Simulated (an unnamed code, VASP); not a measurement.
# HfMg (Mg-Hf-Hf-Mg stack, (111) layers): VASP beside the unnamed code, part 2 of 3

One calculation is typed for both programs; each brings its own data sets. How far apart do they land? The cell is taken from a series of runs on this material, whose earlier steps may have relaxed, scaled, displaced or heated it; both programs get it as it stands.

VASP 6.6.1 and the unnamed code.

So far: Set-up; the unnamed code: zone-centre phonons, PBEsol.

## Step 3: VASP: zone-centre phonons, PBEsol

Level of this step: PBEsol; plane waves and PAW (Mg, Hf_pv) (VASP).

The same cell, functional, mesh and smearing now go to VASP, with its own data sets.

Lines of VASP's logs that name or quote its potential files are left out.

The input, INCAR:

```
SYSTEM = HfMg
PREC = Accurate
ENCUT = 600
EDIFF = 1E-08
NELM = 120
ISMEAR = 1
SIGMA = 0.2
LREAL = .FALSE.
ALGO = Normal
GGA = PS
NBANDS = 18
LASPH = .TRUE.
LORBIT = 11
LWAVE = .FALSE.
LCHARG = .FALSE.
ISIF = 2
LDIPOL = .TRUE.
IDIPOL = 3
DIPOL = 0.5 0.5 0.239
LVHAR = .TRUE.
IBRION = 8
GGA_COMPAT = .FALSE.
NELMDL = -8
KPAR = 2
```

The input, POSCAR:

```
HfMg
1.0
    3.1166011714      0.0000000000      0.0000000000
   -1.5583005857      2.6990557879      0.0000000000
    0.0000000000      0.0000000000     39.3118247865
Mg Hf
2 2
Direct
    0.0000000000      0.0000000000      0.1398480841
    0.0000000000      0.0000000000      0.3372579801
    0.3333333333      0.6666666667      0.2084173806
    0.6666666667      0.3333333333      0.2686886836
```

The input, KPOINTS:

```
Automatic mesh
0
Gamma
6 6 1
0 0 0
```

Potentials, in the order of the species: Mg and Hf_pv (PBE family, release 64).

The run is started by

```
mpirun -np 2 vasp_std
```

Output:

```text
[banner, memory and clock lines left out]
running    2 mpi-ranks, on    1 nodes
 distrk:  each k-point on    1 cores,    2 groups
 distr:  one band on    1 cores,    1 groups

 POSCAR found type information on POSCAR MgHf
 POSCAR found :  2 types and       4 ions
|                                                                             |
|               ----> ADVICE to this user running VASP <----                  |
|                                                                             |
|     You enforced a specific xc type in the INCAR file but a different       |
|     [... a line on the potential file left out ...]
|     I HOPE YOU KNOW WHAT YOU ARE DOING!                                     |
|                                                                             |

 LDA part: xc-table for (Slater+PW92), standard interpolation
 POSCAR, INCAR and KPOINTS ok, starting setup
 FFT: planning ... GRIDC
 FFT: planning ... GRID_SOFT
 FFT: planning ... GRID
 WAVECAR not read
 entering main loop
       N       E                     dE             d eps       ncg     rms          rms(c)
DAV:   1     0.602828961480E+02    0.60283E+02   -0.12227E+04   364   0.107E+03
DAV:   2    -0.197112242308E+02   -0.79994E+02   -0.79074E+02   364   0.177E+02
DAV:   3    -0.257726338329E+02   -0.60614E+01   -0.59544E+01   348   0.386E+01
DAV:   4    -0.259154105108E+02   -0.14278E+00   -0.13948E+00   348   0.569E+00
DAV:   5    -0.259206771864E+02   -0.52667E-02   -0.52573E-02   406   0.866E-01
DAV:   6    -0.259207524921E+02   -0.75306E-04   -0.75258E-04   382   0.872E-02
DAV:   7    -0.259207569128E+02   -0.44207E-05   -0.44201E-05   414   0.142E-02
DAV:   8    -0.259207569848E+02   -0.71971E-07   -0.71908E-07   364   0.186E-03    0.781E+01
DAV:   9    -0.249032867792E+02    0.10175E+01   -0.41253E+01   312   0.148E+01    0.190E+01
DAV:  10    -0.263143459015E+02   -0.14111E+01   -0.54797E+01   256   0.194E+01    0.396E+01
DAV:  11    -0.233871151955E+02    0.29272E+01   -0.15872E+01   290   0.996E+00    0.644E+00
DAV:  12    -0.234139909272E+02   -0.26876E-01   -0.28537E-01   308   0.245E+00    0.574E+00
DAV:  13    -0.234080491280E+02    0.59418E-02   -0.17172E-02   360   0.722E-01    0.562E+00
DAV:  14    -0.234322014393E+02   -0.24152E-01   -0.16476E-01   270   0.212E+00    0.680E+00
[...]
DAV:  36    -0.233960455888E+02   -0.22829E-06   -0.18624E-08   230   0.711E-04    0.224E-03
DAV:  37    -0.233960458012E+02   -0.21233E-06   -0.77233E-09   208   0.407E-04    0.269E-03
DAV:  38    -0.233960461339E+02   -0.33279E-06   -0.27635E-08   208   0.445E-04    0.116E-03
DAV:  39    -0.233960461895E+02   -0.55538E-07   -0.25818E-09   204   0.293E-04    0.154E-04
DAV:  40    -0.233960462330E+02   -0.43502E-07   -0.12051E-09   174   0.202E-04    0.294E-04
DAV:  41    -0.233960462593E+02   -0.26272E-07    0.13407E-10   168   0.971E-05    0.231E-04
DAV:  42    -0.233960462725E+02   -0.13207E-07    0.67366E-10   138   0.912E-05    0.106E-04
DAV:  43    -0.233960462775E+02   -0.50570E-08    0.83461E-10   140   0.466E-05
   1 F= -.23396046E+02 E0= -.23393125E+02  d E =-.876384E-02
 Linear response reoptimize wavefunctions to high precision
DAV:   1    -0.233960462781E+02   -0.56980E-09    0.98378E-10   190   0.250E-05
DAV:   2    -0.233960462782E+02   -0.11460E-09    0.10854E-09   140   0.103E-05
DAV:   3    -0.233960462781E+02    0.92768E-10    0.10876E-09   132   0.615E-06
 Linear response DOF=           4
 Linear response progress:
  Degree of freedom:   1/  4
       N       E                     dE             d eps       ncg     rms          rms(c)
RMM:   1    -0.128161909934E-02   -0.12816E-02   -0.12090E-03  1058   0.194E-01
RMM:   2    -0.131214265457E-02   -0.30524E-04   -0.11386E-04  1192   0.414E-02    0.497E-02
RMM:   3    -0.130103219943E-02    0.11110E-04   -0.86073E-06  1282   0.127E-02    0.299E-02
RMM:   4    -0.130634967377E-02   -0.53175E-05   -0.27464E-06  1132   0.106E-02    0.270E-03
RMM:   5    -0.130753990154E-02   -0.11902E-05   -0.60728E-07  1428   0.228E-03    0.781E-03
RMM:   6    -0.130777926429E-02   -0.23936E-06   -0.94876E-08  1426   0.101E-03    0.165E-03
RMM:   7    -0.130977719656E-02   -0.19979E-05   -0.33210E-08  1212   0.850E-04    0.549E-04
RMM:   8    -0.130979187555E-02   -0.14679E-07   -0.44364E-09  1403   0.180E-04    0.232E-04
RMM:   9    -0.130979856224E-02   -0.66867E-08   -0.96110E-10  1389   0.829E-05    0.236E-04
 first order change of Fermi-energy   0.41342E-04
 force on displaced ion       1 direction 1 :  -0.467  -0.000  -0.000
 Linear response progress:
  Degree of freedom:   2/  4
       N       E                     dE             d eps       ncg     rms          rms(c)
RMM:   1    -0.143037922791E-01   -0.14304E-01    0.71581E-02   715   0.102E+00
RMM:   2    -0.131907838497E-01    0.11130E-02   -0.38613E-03   472   0.259E-01    0.159E+00
RMM:   3    -0.256638880241E+00   -0.24345E+00   -0.12937E-01   619   0.996E-01    0.104E+01
RMM:   4    -0.806342964136E-02    0.24858E+00   -0.88566E-02   577   0.805E-01    0.489E-01
RMM:   5    -0.745308145530E-02    0.61035E-03   -0.35131E-03   545   0.201E-01    0.739E-01
RMM:   6    -0.669889836033E-02    0.75418E-03   -0.86367E-05   425   0.439E-02    0.445E-01
RMM:   7    -0.629739213349E-02    0.40151E-03   -0.14078E-04   490   0.411E-02    0.354E-02
RMM:   8    -0.630708288414E-02   -0.96908E-05   -0.79405E-06   492   0.121E-02    0.384E-02
RMM:   9    -0.631139532169E-02   -0.43124E-05   -0.63535E-06   527   0.560E-03    0.143E-02
RMM:  10    -0.631413790797E-02   -0.27426E-05    0.11012E-07   441   0.228E-03    0.128E-03
RMM:  11    -0.631857500329E-02   -0.44371E-05    0.41776E-07   466   0.128E-03    0.586E-03
RMM:  12    -0.632018388344E-02   -0.16089E-05    0.11910E-07   461   0.571E-04    0.368E-03
RMM:  13    -0.632383163652E-02   -0.36478E-05   -0.10101E-07   487   0.800E-04    0.125E-03
RMM:  14    -0.632614342291E-02   -0.23118E-05    0.48299E-08   507   0.507E-04    0.486E-04
RMM:  15    -0.632776318932E-02   -0.16198E-05   -0.27199E-08   503   0.293E-04    0.259E-04
RMM:  16    -0.632834625925E-02   -0.58307E-06   -0.17780E-08   471   0.177E-04    0.287E-04
RMM:  17    -0.632881653080E-02   -0.47027E-06   -0.23847E-08   499   0.187E-04    0.378E-05
RMM:  18    -0.632890045573E-02   -0.83925E-07    0.11976E-08   465   0.798E-05    0.493E-05
RMM:  19    -0.632896245020E-02   -0.61994E-07   -0.38161E-09   515   0.658E-05    0.287E-05
RMM:  20    -0.632895251239E-02    0.99378E-08   -0.57081E-09   496   0.291E-05    0.561E-05
 first order change of Fermi-energy  -0.15588E+00
 force on displaced ion       1 direction 3 :  -0.000  -0.000   1.183
 Linear response progress:
  Degree of freedom:   3/  4
       N       E                     dE             d eps       ncg     rms          rms(c)
RMM:   1    -0.194370086569E+00   -0.19437E+00    0.51750E+00   740   0.127E+01
RMM:   2    -0.203056904710E+00   -0.86868E-02   -0.39636E-02  1173   0.122E+00    0.600E-01
RMM:   3    -0.202438403271E+00    0.61850E-03   -0.70876E-03  1477   0.323E-01    0.171E-01
RMM:   4    -0.202144311716E+00    0.29409E-03   -0.72521E-04  1721   0.111E-01    0.183E-01
RMM:   5    -0.201760714732E+00    0.38360E-03   -0.93650E-05  1631   0.472E-02    0.810E-02
RMM:   6    -0.201702980346E+00    0.57734E-04   -0.40836E-05  1740   0.209E-02    0.633E-02
RMM:   7    -0.201605472363E+00    0.97508E-04   -0.88565E-05  1639   0.129E-02    0.108E-02
RMM:   8    -0.201589787942E+00    0.15684E-04   -0.56326E-05  1681   0.562E-03    0.111E-02
RMM:   9    -0.201589069164E+00    0.71878E-06   -0.33924E-05  1669   0.279E-03    0.805E-03
RMM:  10    -0.201589218665E+00   -0.14950E-06   -0.22281E-05  1633   0.134E-03    0.119E-03
RMM:  11    -0.201589729974E+00   -0.51131E-06   -0.11641E-05  1785   0.740E-04    0.120E-03
RMM:  12    -0.201589793444E+00   -0.63470E-07   -0.67029E-06  1681   0.371E-04    0.269E-04
RMM:  13    -0.201589794012E+00   -0.56800E-09   -0.39481E-06  1738   0.209E-04    0.951E-05
RMM:  14    -0.201589813586E+00   -0.19574E-07   -0.24582E-06  1714   0.126E-04    0.134E-04
RMM:  15    -0.201589799231E+00    0.14356E-07   -0.16273E-06  1707   0.772E-05    0.208E-05
RMM:  16    -0.201589803344E+00   -0.41135E-08   -0.96031E-07  1693   0.449E-05    0.244E-05
RMM:  17    -0.201589805977E+00   -0.26325E-08   -0.64994E-07  1657   0.286E-05    0.276E-05
RMM:  18    -0.201589813062E+00   -0.70852E-08   -0.36216E-07  1645   0.190E-05    0.146E-05
RMM:  19    -0.201589828246E+00   -0.15184E-07   -0.24081E-07  1667   0.140E-05    0.610E-06
RMM:  20    -0.201589827859E+00    0.38685E-09   -0.13365E-07  1252   0.746E-06    0.300E-06
RMM:  21    -0.201589827619E+00    0.24002E-09   -0.88742E-08  1060   0.498E-06    0.369E-06
 first order change of Fermi-energy   0.19463E-03
 force on displaced ion       3 direction 1 :  -2.587   0.000  -0.000
 Linear response progress:
  Degree of freedom:   4/  4
       N       E                     dE             d eps       ncg     rms          rms(c)
RMM:   1    -0.362010955871E+00   -0.36201E+00    0.65897E+00   275   0.134E+01
RMM:   2    -0.434380645358E+00   -0.72370E-01   -0.80258E-02   444   0.170E+00    0.585E+00
RMM:   3    -0.526348292240E+01   -0.48291E+01   -0.24013E+00   610   0.439E+00    0.465E+01
RMM:   4    -0.508567442941E+00    0.47549E+01   -0.12941E+00   598   0.306E+00    0.841E+00
RMM:   5    -0.309355187630E+00    0.19921E+00   -0.30089E-01   597   0.156E+00    0.267E+00
RMM:   6    -0.290439725226E+00    0.18915E-01   -0.63898E-03   448   0.385E-01    0.213E-01
RMM:   7    -0.290473507656E+00   -0.33782E-04   -0.79703E-04   577   0.125E-01    0.235E-01
RMM:   8    -0.290485709371E+00   -0.12202E-04    0.18128E-05   551   0.372E-02    0.245E-01
RMM:   9    -0.290432157086E+00    0.53552E-04   -0.11316E-04   531   0.641E-02    0.786E-02
RMM:  10    -0.290476160675E+00   -0.44004E-04   -0.52637E-05   604   0.357E-02    0.680E-02
RMM:  11    -0.290505508729E+00   -0.29348E-04   -0.29980E-05   563   0.130E-02    0.724E-02
RMM:  12    -0.290510748897E+00   -0.52402E-05   -0.36216E-05   530   0.203E-02    0.382E-02
RMM:  13    -0.290530818277E+00   -0.20069E-04    0.86755E-06   588   0.597E-03    0.243E-02
RMM:  14    -0.290546342707E+00   -0.15524E-04    0.11389E-05   594   0.385E-03    0.111E-02
[...]
RMM:  23    -0.290624605477E+00    0.28199E-06    0.36644E-07   553   0.867E-05    0.172E-04
RMM:  24    -0.290624198151E+00    0.40733E-06    0.23532E-07   553   0.710E-05    0.150E-04
RMM:  25    -0.290623827026E+00    0.37113E-06    0.22113E-07   553   0.399E-05    0.444E-05
RMM:  26    -0.290623669015E+00    0.15801E-06    0.74711E-08   597   0.189E-05    0.197E-05
RMM:  27    -0.290623590454E+00    0.78561E-07    0.38700E-08   556   0.795E-06    0.105E-05
RMM:  28    -0.290623532988E+00    0.57466E-07    0.23314E-08   542   0.582E-06    0.526E-06
RMM:  29    -0.290623509053E+00    0.23935E-07    0.14397E-08   511   0.325E-06    0.258E-06
RMM:  30    -0.290623503149E+00    0.59038E-08    0.89940E-09   425   0.200E-06    0.223E-06
 first order change of Fermi-energy   0.46482E+00
 force on displaced ion       3 direction 3 :   0.000   0.000 -25.091
 Linear response finished
```

## A fault in the set-up: the dipole correction in a response run

The input of VASP's phonon run in step 3 combines linear response (IBRION = 8) with the dipole correction (LDIPOL). VASP doesn't warn of that, but in this version the combination can spoil the modes that move atoms along the normal. The modes show it: a free slab can be moved in any direction at no cost, so three of them must be zero, yet only two lie within 10 cm⁻¹ of zero.

The rerun leaves the dipole correction out. Changes to INCAR:

```diff
-LDIPOL = .TRUE.
-IDIPOL = 3
-DIPOL = 0.5 0.5 0.239
-LVHAR = .TRUE.
```

The runs side by side:

| run | LDIPOL |
| --- | --- |
| first run | on |
| rerun | off |
| finite displacements | on |

The modes in cm⁻¹, with imaginary ones negative and each column sorted, so that a row need not be the same vibration throughout:

| no. | first run | rerun | finite displacements |
| --- | --- | --- | --- |
| 1 | -283.3 | -0.2 | -0.1 |
| 2 | -0.2 | -0.2 | -0.1 |
| 3 | -0.2 | 0.0 | -0.1 |
| 4 | 61.9 | 61.5 | 62.0 |
| 5 | 61.9 | 61.5 | 62.0 |
| 6 | 77.9 | 77.7 | 78.0 |
| 7 | 77.9 | 77.7 | 78.0 |
| 8 | 91.9 | 91.7 | 91.8 |
| 9 | 91.9 | 91.7 | 91.8 |
| 10 | 117.0 | 117.0 | 117.0 |
| 11 | 176.1 | 170.7 | 170.7 |
| 12 | 292.4 | 176.1 | 176.2 |

Finite displacements (IBRION = 6) are an independent check, and do work with the dipole correction. Row by row, the rerun and that check differ by at most 0.6 cm⁻¹. Differences are taken before rounding. The first run was on 2 MPI ranks of Intel Xeon 6975P-C (Granite Rapids), shared host. The new runs used another build of VASP 6.6.1, on 4 MPI ranks of AMD EPYC (Zen 3) in a virtual machine, shared host.

Row by row, the first run and the rerun differ most at no. 1 (-283.3 against -0.2 cm⁻¹), no. 11 (176.1 against 170.7 cm⁻¹) and no. 12 (292.4 against 176.1 cm⁻¹). The new values replace the first ones. The other numbers above are still those of the first settings.

(Continued in part 3 of 3.)

[Lines on the potential files, build, host, timing and source positions are cut from VASP's logs without a mark.]

[Logs are printed without paths, hosts, clocks, repeated set-up lines and the standing remarks that a program may print on its own settings, such as how far it seeks lower states.]

[Hosts, paths, dates, database ids (printed as entryN), source tags and the programs' standing remarks are cut or masked in the printed files.]

[VASP runs that did not converge can be left out without a line of their own.]
